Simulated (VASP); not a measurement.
Crystal: Co.

```
Co
1.0
     2.50188    0.00000    0.00000
    -1.25094    2.16670    0.00000
     0.00000    0.00000    8.17115
Co
4
Cartesian
  0.0000 0.0000 0.0000
  0.0000 0.0000 4.0856
  0.0000 1.4445 2.0428
  1.2509 0.7222 6.1284
```

| Item | Value |
| --- | --- |
| Program | VASP 6.6.1 |
| Task | relaxation of cell and atoms |
| Functional | BLYP |
| Potentials or basis | VASP PAW PBE potentials, release 64 (Co) |
| Cutoff | 600 eV |
| k mesh | 14 × 14 × 4 |
| Occupations | fermi-dirac, width 0.1 eV |
| Spin | no spin polarisation |

At the start: pressure -5.1 GPa; volume 11.07 Å³/atom.

**Question.** How do energy, volume and symmetry change on relaxing?

**Answer.** Over 5 steps the energy falls by 4.4 meV/atom and the volume is 10.80 Å³/atom (-2.5 %); space group P6_3/mmc (No. 194, to 0.05 Å).

Step by step:
```
step  energy change (eV)  largest force (eV/Å)  pressure (GPa)  volume (Å³)
   1              0.0000                0.0000           -5.07        44.29
   2              0.0031                0.0000            6.09        42.09
   3             -0.0177                0.0000           -0.05        43.21
   4             -0.0177                0.0000            0.07        43.19
   5             -0.0178                0.0000            0.08        43.20
```

Final structure:
```
CELL_PARAMETERS angstrom
2.48376 0.00000 0.00000
-1.24188 2.15100 0.00000
0.00000 0.00000 8.08527
ATOMIC_POSITIONS crystal
Co 0.00000 0.00000 0.00000
Co 0.00000 0.00000 0.50000
Co 0.33333 0.66667 0.25000
Co 0.66667 0.33333 0.75000
```

Caveat: the PAW data sets were made with another functional, which shifts forces and pressure a little; the run has no spin polarisation.

The BLYP cell relaxation behind this (4 atoms in its input) needed 5.5 min of wall time on one MPI rank of Intel Xeon 6975P-C. The command was `mpirun -np 1 vasp_std > vasp.out`. The host was shared, so the time is rough.

Refining the calculation:

There is a warning in the output of the VASP run above:

```
Your highest band is occupied at some k-points! Unless you are
performing a calculation for an insulator or semiconductor, without
unoccupied bands, you have included TOO FEW BANDS!! Please increase
the parameter NBANDS in file INCAR to ensure that the highest band
is unoccupied at all k-points. It is always recommended to include
a few unoccupied bands to accelerate the convergence of
molecular-dynamics runs (even for insulators or semiconductors),
since the presence of unoccupied bands improves wavefunction
prediction and helps to suppress 'band-crossings'.
```

With 22 bands the highest one wasn't always empty. A run without an empty band can't tell whether further states should be occupied, and if they should, its results are off.

So the calculation was run again with this line in the INCAR, all else as before:

```
NBANDS = 31
```

The warning no longer appears.

|  | first run | second run |
| --- | --- | --- |
| relaxed volume per atom (Å³) | 10.80 | 10.80 |
| relaxed length of the first cell vector (Å) | 2.484 | 2.484 |
| relaxed length of the third cell vector (Å) | 8.085 | 8.086 |

Here the values hardly move, which could only be known by checking.

Both runs used VASP 6.6.1, the later one in a build with local bug fixes. The second took 225 s on one core of an Intel Xeon 6975P-C, on a shared host.
